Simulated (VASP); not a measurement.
# ZrO2 (Fm-3m) in VASP: a series of runs, part 3 of 3

VASP 6.6.1. The steps go on from the part before.

## Step 5: EvGW quasiparticle levels, PBE

Contents of POSCAR:

```
ZrO2
1.0
    0.0000000000      2.5450727058      2.5450727058
    2.5450727058      0.0000000000      2.5450727058
    2.5450727058      2.5450727058      0.0000000000
Zr O
1 2
Direct
    0.0000000000      0.0000000000      0.0000000000
    0.7500000000      0.7500000000      0.7500000000
    0.2500000000      0.2500000000      0.2500000000
```

Contents of INCAR.step1:

```
PREC = Accurate
ENCUT = 500
EDIFF = 1E-8
ISMEAR = 0
SIGMA = 0.01
LREAL = False
LASPH = True
NELM = 100
ALGO = Normal
LWAVE = True
LCHARG = False
GGA = PE
```

Contents of INCAR.step2:

```
PREC = Accurate
ENCUT = 500
EDIFF = 1E-8
ISMEAR = 0
SIGMA = 0.01
LREAL = False
LASPH = True
NELM = 1
ALGO = Exact
LWAVE = True
LCHARG = False
GGA = PE
NBANDS = 215
LOPTICS = True
ISTART = 1
```

Contents of INCAR.step3:

```
PREC = Accurate
ENCUT = 500
EDIFF = 1E-8
ISMEAR = 0
SIGMA = 0.01
LREAL = False
LASPH = True
ALGO = EVGW
LWAVE = False
LCHARG = False
GGA = PE
NELMGW = 4
NBANDS = 215
ENCUTGW = 150
NOMEGA = 48
PRECFOCK = Fast
ISTART = 1
NBANDSGW = 20
```

Contents of KPOINTS:

```
regular mesh
0
Gamma
  4 4 4
```

Potentials or basis: VASP PAW PBE potentials, release 64 (Zr_sv_GW, O_GW).

Launch:

```sh
$ cat potpaw_PBE.64/Zr_sv_GW/POTCAR potpaw_PBE.64/O_GW/POTCAR > POTCAR
$ cp INCAR.step1 INCAR
$ mpirun -np 1 vasp_std > vasp.out
$ cp INCAR.step2 INCAR
$ mpirun -np 1 vasp_std > vasp.out
$ cp INCAR.step3 INCAR
$ mpirun -np 1 vasp_std > vasp.out
```

OUTCAR:

```text
PREC = Accurate
   ENCUT = 500
   EDIFF = 1E-8
   ISMEAR = 0
   LREAL = False
   LASPH = True
   GGA = PE
   NELMGW = 4
   ENCUTGW = 150
   PRECFOCK = Fast
   ISTART = 1

 ion  position               nearest neighbor table
   1  0.000  0.000  0.000-   2 2.20   2 2.20   2 2.20   2 2.20   3 2.20   3 2.20   3 2.20   3 2.20

   2  0.750  0.750  0.750-   1 2.20   1 2.20   1 2.20   1 2.20
   3  0.250  0.250  0.250-   1 2.20   1 2.20   1 2.20   1 2.20

  LATTYP: Found a face centered cubic cell.
 ALAT       =     5.0901454116

  Lattice vectors:

[... 151 lines left out ...]
   IVDW    =     0    specifies the selected vdW correction
   LEPSILON=     F    determine dielectric tensor
   LRPA    =     F    only Hartree local field effects (RPA)
   LRPAFORCE           =     F    calculate RPA forces
   ENCUTGW             = 150.0    cutoff for response function in eV
   ENCUTGWSOFT         = 120.0    soft cutoff for Coulomb kernel in GW response function in eV
   ENCUTLF             =  -1.0    cutoff for local field effects
   NELMGW              =     4    number of iterations in solving QP/BSE equation
   NELMHF              =     1    number of iterations in the inner HF iteration
   NKREDLFX            =     1    NKREDLFY  =   1   NKREDLFZ  =   1
 non-spin polarized calculation
 Gauss-broadening in eV      SIGMA  =   0.01
  energy-cutoff  :      500.00
  volume of cell :       32.97
 maximum number of plane-waves:       869
 NGX is ok and might be reduce to    28
  NGX = 16; NGY = 16; NGZ = 16
   NGX = 13   NGY = 13   NGZ = 13
 maximum number of plane-waves:       144

 QP shifts <psi_nk| G(iteration)W_0 |psi_nk>: iteration 1
 for sc-GW calculations column KS-energies equals QP-energies in previous step
 and V_xc(KS)=  KS-energies - (<T + V_ion + V_H > + <T+V_H+V_ion>^1  + <V_x>^1)

 k-point   1 :       0.0000    0.0000    0.0000
  band No.  KS-energies  QP-energies   sigma(KS)   V_xc(KS)     V^pw_x(r,r')   Z            occupation Imag(sigma)

      1     -40.9506     -42.0731     -22.3670     -20.6358     -34.2793       0.6484       2.0000       1.4728
      2     -18.7768     -20.2592     -21.5151     -19.5149     -27.6439       0.7411       2.0000       0.6182
      3     -18.7768     -20.2592     -21.5151     -19.5149     -27.6439       0.7411       2.0000       0.6182
      4     -18.7768     -20.2592     -21.5151     -19.5149     -27.6439       0.7411       2.0000       0.6182
      5     -11.0772     -12.5897     -21.1003     -18.8704     -30.5894       0.6783       2.0000       1.3237
      6      -8.5198     -10.2141     -23.0602     -20.6938     -32.0186       0.7160       2.0000       1.1602
[... 749 lines left out ...]
      6     -11.8014     -11.8769     -22.7172      10.8141     -31.1863       0.7426       2.0000       1.0164
[... 12 lines left out ...]
     19      24.1754      24.2032     -11.9750      36.1847      -6.0489       0.8126       0.0000      -0.4298
     20      24.1754      24.2032     -11.9750      36.1847      -6.0489       0.8126       0.0000      -0.4298
```

OUTCAR.step1:

```text
PREC = Accurate
   ENCUT = 500
   EDIFF = 1E-8
   ISMEAR = 0
   LREAL = False
[... 360 lines left out ...]
      0.00000      0.00000      0.00000        -0.000000     -0.000000      0.000000
      3.81761      3.81761      3.81761         0.000000      0.000000      0.000000
      1.27254      1.27254      1.27254        -0.000000     -0.000000     -0.000000
 -----------------------------------------------------------------------------------
    total drift:                                0.000000      0.000000      0.000000

  FREE ENERGIE OF THE ION-ELECTRON SYSTEM (eV)
  ---------------------------------------------------
  free  energy   TOTEN  =       -30.3602687460 eV

  energy  without entropy=      -30.3602687460  energy(sigma->0) =      -30.36026875
```

It took 18 min on 1 thread of Intel Xeon Platinum 8559C (Emerald Rapids), shared host; peak memory 0.4 GiB.

What came out:

```
Band gap on the k mesh, mean-field level : 3.36 eV, indirect (least direct gap 3.80 eV)
Quasiparticle gap                        : 5.52 eV
Least direct quasiparticle gap           : 5.88 eV
```

Quasiparticle gap after each update of the energies (eV): 4.75, 5.28, 5.46, 5.52

Caveat: the k mesh is coarse (spacing up to 0.53 Å⁻¹), so the values aren't converged; screening cutoff and mesh are small and nothing is extrapolated, so the quasiparticle values aren't converged. A k mesh can miss the band edges.

## Step 6: EvGW0 quasiparticle levels, LDA

POSCAR is that of step 5.

Contents of INCAR.step1:

```
ALGO = Fast ; EDIFF = 1E-8
ENCUT = 450 ; GGA = CA
ISMEAR = 0 ; LASPH = T
LCHARG = F ; LREAL = F
LWAVE = T ; NELM = 60
PREC = Accurate ; SIGMA = 0.01
```

Contents of INCAR.step2:

```
ALGO = Exact ; EDIFF = 1E-8
ENCUT = 450 ; GGA = CA
ISMEAR = 0 ; ISTART = 1
LASPH = T ; LCHARG = F
LOPTICS = T ; LREAL = F
LWAVE = T ; NBANDS = 69
NELM = 1 ; PREC = Accurate
SIGMA = 0.01
```

Contents of INCAR.step3:

```
ALGO = EVGW0 ; EDIFF = 1E-8
ENCUT = 450 ; ENCUTGW = 120
GGA = CA ; ISMEAR = 0
ISTART = 1 ; LASPH = T
LCHARG = F ; LREAL = F
LWAVE = F ; NBANDS = 69
NBANDSGW = 20 ; NELMGW = 4
NOMEGA = 48 ; PREC = Accurate
PRECFOCK = Fast ; SIGMA = 0.01
```

Contents of KPOINTS:

```
k-points
0
Gamma
  4 4 4
```

Potentials or basis: VASP PAW LDA potentials, release 64 (Zr_sv_GW, O_GW).

Launch:

```sh
$ cat potpaw_LDA.64/Zr_sv_GW/POTCAR potpaw_LDA.64/O_GW/POTCAR > POTCAR
$ cp INCAR.step1 INCAR
$ mpirun -np 1 vasp_std > vasp.out
$ cp INCAR.step2 INCAR
$ mpirun -np 1 vasp_std > vasp.out
$ cp INCAR.step3 INCAR
$ mpirun -np 1 vasp_std > vasp.out
```

OUTCAR:

```text
EDIFF = 1E-8
   ENCUT = 450
   ENCUTGW = 120
   GGA = CA
   ISMEAR = 0
   ISTART = 1
   LASPH = T
   LREAL = F
   NELMGW = 4
   PREC = Accurate
   PRECFOCK = Fast

 ion  position               nearest neighbor table
   1  0.000  0.000  0.000-   2 2.20   2 2.20   2 2.20   2 2.20   3 2.20   3 2.20   3 2.20   3 2.20

   2  0.750  0.750  0.750-   1 2.20   1 2.20   1 2.20   1 2.20
   3  0.250  0.250  0.250-   1 2.20   1 2.20   1 2.20   1 2.20

  LATTYP: Found a face centered cubic cell.
 ALAT       =     5.0901454116

  Lattice vectors:

 A1 = (   0.0000000000,   2.5450727058,   2.5450727058)
 A2 = (   2.5450727058,   0.0000000000,   2.5450727058)
 A3 = (   2.5450727058,   2.5450727058,   0.0000000000)

Analysis of symmetry for initial positions (statically):
=====================================================================
 Subroutine PRICEL returns:
 Original cell was already a primitive cell.

 Routine SETGRP: Setting up the symmetry group for a
 face centered cubic supercell.

 Subroutine GETGRP returns: Found 48 space group operations
 (whereof 48 operations were pure point group operations)
 out of a pool of 48 trial point group operations.

The static configuration has the point symmetry O_h .

Analysis of symmetry for dynamics (positions and initial velocities):
=====================================================================
 Subroutine PRICEL returns:
 Original cell was already a primitive cell.

 Routine SETGRP: Setting up the symmetry group for a
 face centered cubic supercell.

 Subroutine GETGRP returns: Found 48 space group operations
 (whereof 48 operations were pure point group operations)
 out of a pool of 48 trial point group operations.

The dynamic configuration has the point symmetry O_h .

[... 73 lines left out ...]
 SYSTEM =  unknown system
   PREC   = accura    normal or accurate (medium, high low for compatibility)
   ISTART =      1    job   : 0-new  1-cont  2-samecut
   ICHARG =      0    charge: 1-file 2-atom 10-const
   ISPIN  =      1    spin polarized calculation?
   LNONCOLLINEAR =      F non collinear calculations
   LSORBIT =      F    spin-orbit coupling
   LASPH  =      T    aspherical Exc in radial PAW
   ENCUT  =  450.0 eV  33.07 Ry    5.75 a.u.   6.23  6.23  6.23*2*pi/ulx,y,z
   NELM   =     60;   NELMIN=  2; NELMDL=  0     # of ELM steps
   EDIFF  = 0.1E-07   stopping-criterion for ELM
   LREAL  =      F    real-space projection
   EDIFFG = 0.1E-06   stopping-criterion for IOM
   NSW    =      0    number of steps for IOM
   IBRION =     -1    ionic relax: 0-MD 1-quasi-New 2-CG
   NFREE  =      0    steps in history (QN), initial steepest desc. (CG)
   ISIF   =      0    stress and relaxation
   ISYM   =      3    0-nonsym 1-usesym 2-fastsym
   POTIM  = 0.5000    time-step for ionic-motion
   TEBEG  =    0.0;   TEEND  =   0.0 temperature during run
   PSTRESS=    0.0 pullay stress
   NELECT =      24.0000    total number of electrons
   NUPDOWN=      -1.0000    fix difference up-down
   EMIN   =  10.00;   EMAX   =-10.00  energy-range for DOS
   EFERMI =   0.00;   METHOD = LEGACY
   ISMEAR =     0;   SIGMA  =   0.01  broadening in eV -4-tet -1-fermi 0-gaus
   EFERMI_NEDOS =   21; number of points for ismear=-14 and -15
   IALGO  =     38    algorithm
   IMIX   =      4    mixing-type and parameters
     AMIX     =   0.40;   BMIX     =  1.00
     AMIX_MAG =   1.60;   BMIX_MAG =  1.00
  volume/ion in A,a.u.               =      10.99        74.17
  Fermi-wavevector in a.u.,A,eV,Ry     =   1.472657  2.782919 29.507224  2.168720
  Thomas-Fermi vector in A             =   2.587645
   LORBIT       =      0    0 simple, 1 ext, 2 COOP (PROOUT), +10 PAW based schemes
   GGA     = CA    functional components
   LHFCALC =     T    Hartree Fock is set to
   PRECFOCK=fast      Normal, Fast or Accurate (Low or Medium for compatibility)
   ENCUT4O =  -1.0   cutoff for four orbital integrals eV
   NKREDX  =     1    reduce k-point grid by
   NKREDY  =     1    reduce k-point grid by
   NKREDZ  =     1    reduce k-point grid by
   AEXX    =    1.0000 exact exchange contribution
   HFSCREEN=    0.0000 screening length (either q_TF or 0.3 A-1)
   HFSCREENC=   0.0000 screening length for correlation (either q_TF or 0.3 A-1)
   ENCUTFOCK=  -1.0 apply spherical cutoff to Coloumb kernel
   IVDW    =     0    specifies the selected vdW correction
   LEPSILON=     F    determine dielectric tensor
   LRPA    =     F    only Hartree local field effects (RPA)
   LRPAFORCE           =     F    calculate RPA forces
   ENCUTGW             = 120.0    cutoff for response function in eV
   ENCUTGWSOFT         =  96.0    soft cutoff for Coulomb kernel in GW response function in eV
   ENCUTLF             =  -1.0    cutoff for local field effects
   NELMGW              =     4    number of iterations in solving QP/BSE equation
   NELMHF              =     1    number of iterations in the inner HF iteration
   NKREDLFX            =     1    NKREDLFY  =   1   NKREDLFZ  =   1
 non-spin polarized calculation
 Gauss-broadening in eV      SIGMA  =   0.01
  energy-cutoff  :      450.00
  volume of cell :       32.97
 maximum number of plane-waves:       725
 NGX is ok and might be reduce to    28
  NGX = 14; NGY = 14; NGZ = 14
   NGX = 13   NGY = 13   NGZ = 13
 maximum number of plane-waves:       113
 NGX is ok and might be reduce to    14

 QP shifts <psi_nk| G(iteration)W_0 |psi_nk>: iteration 1
 for sc-GW calculations column KS-energies equals QP-energies in previous step
 and V_xc(KS)=  KS-energies - (<T + V_ion + V_H > + <T+V_H+V_ion>^1  + <V_x>^1)

 k-point   1 :       0.0000    0.0000    0.0000
  band No.  KS-energies  QP-energies   sigma(KS)   V_xc(KS)     V^pw_x(r,r')   Z            occupation Imag(sigma)

      1     -40.9566     -42.0990     -22.2494     -20.4852     -34.2167       0.6476       2.0000       1.4871
      2     -18.9407     -20.1364     -21.1766     -19.5629     -27.5784       0.7409       2.0000       0.6220
      3     -18.9407     -20.1364     -21.1766     -19.5629     -27.5784       0.7409       2.0000       0.6220
      4     -18.9407     -20.1364     -21.1766     -19.5629     -27.5784       0.7409       2.0000       0.6220
      5     -11.1558     -12.5706     -20.6687     -18.5730     -30.3225       0.6751       2.0000       1.3421
      6      -8.4832     -10.1854     -22.6680     -20.2994     -31.8086       0.7186       2.0000       1.1707
[... 749 lines left out ...]
      6     -11.3747     -11.3966     -21.8686      10.4624     -30.9554       0.6949       2.0000       1.2529
[... 12 lines left out ...]
     19      24.2201      24.2244     -11.9467      36.1723      -6.0941       0.7934       0.0000      -0.6520
     20      24.2201      24.2244     -11.9467      36.1723      -6.0941       0.7934       0.0000      -0.6520
```

OUTCAR.step1:

```text
EDIFF = 1E-8
   ENCUT = 450
   GGA = CA
   ISMEAR = 0
[... 362 lines left out ...]
      0.00000      0.00000      0.00000         0.000000      0.000000      0.000000
      3.81761      3.81761      3.81761         0.000000     -0.000000     -0.000000
      1.27254      1.27254      1.27254        -0.000000      0.000000     -0.000000
 -----------------------------------------------------------------------------------
    total drift:                                0.000000      0.000000      0.000000

  FREE ENERGIE OF THE ION-ELECTRON SYSTEM (eV)
  ---------------------------------------------------
  free  energy   TOTEN  =       -33.1570382652 eV

  energy  without entropy=      -33.1570382652  energy(sigma->0) =      -33.15703827
```

OUTCAR.step2:

```text
EDIFF = 1E-8
   ENCUT = 450
   GGA = CA
   ISMEAR = 0
[... 759 lines left out ...]
  --------------------------------------------------------------------------------------------------------------
     0.00000     6.06590     6.06590     6.06590    -0.00000    -0.00000     0.00000
     1.45107     6.29500     6.29500     6.29500    -0.00000    -0.00000     0.00000
     2.90214     7.32426     7.32426     7.32426    -0.00000    -0.00000     0.00000
     4.35321     9.94550     9.94550     9.94550    -0.00000    -0.00000     0.00000
     5.80428     4.71301     4.71301     4.71301     0.00000     0.00000    -0.00000
     7.25536    10.01178    10.01178    10.01178    -0.00000     0.00000    -0.00000
[... 92 lines left out ...]
   142.20496     0.95557     0.95557     0.95557     0.00000    -0.00000     0.00000
   143.65603     0.95653     0.95653     0.95653     0.00000    -0.00000     0.00000
```

Run time: 5.6 min. Hardware: 1 thread of Intel Xeon Platinum 8488C (Sapphire Rapids), shared host; peak memory 0.24 GiB.

What came out:

- Band gap on the k mesh, mean-field level: 3.24 eV, indirect (least direct gap 3.66 eV)
- Quasiparticle gap: 5.14 eV
- Least direct quasiparticle gap: 5.48 eV

Quasiparticle gap after each update of the energies (eV): 4.82, 5.09, 5.14, 5.14

Caveat: the k mesh is coarse (spacing up to 0.53 Å⁻¹), so the values aren't converged; screening cutoff and mesh are small and nothing is extrapolated, so the quasiparticle values aren't converged. A k mesh can miss the band edges.

Checking the settings:

A setting needs another look in the VASP runs behind these results. The frequency grid is too coarse.

Each run in the table below was done again with the change shown and all else as before, and then once more to test whether that is enough.

| run | change | quantity | first run | second run | third run |
| --- | --- | --- | --- | --- | --- |
| ZrO2, LDA, 4×4×4 mesh | NOMEGA 48 → 96, OMEGAMAX default → 30, then NOMEGA 192 | quasiparticle gap (eV) | 5.14 | 5.04 | 5.07 |
| ZrO2, PBE, 4×4×4 mesh | NOMEGA 48 → 96, OMEGAMAX default → 30, then NOMEGA 192 | quasiparticle gap (eV) | 5.52 | 5.45 | 5.44 |

The first change moves the values by up to 0.10 eV, and the next by up to 0.03 eV, which is a guide to the uncertainty that this setting still leaves. The k mesh, the bands and the response cutoff are unchanged, so this says nothing about their convergence.

All runs used VASP 6.6.1, the later ones in a build with local bug fixes that don't change this comparison. The second runs took 212 s to 25 min each on one core of an Intel Xeon, on a shared host.
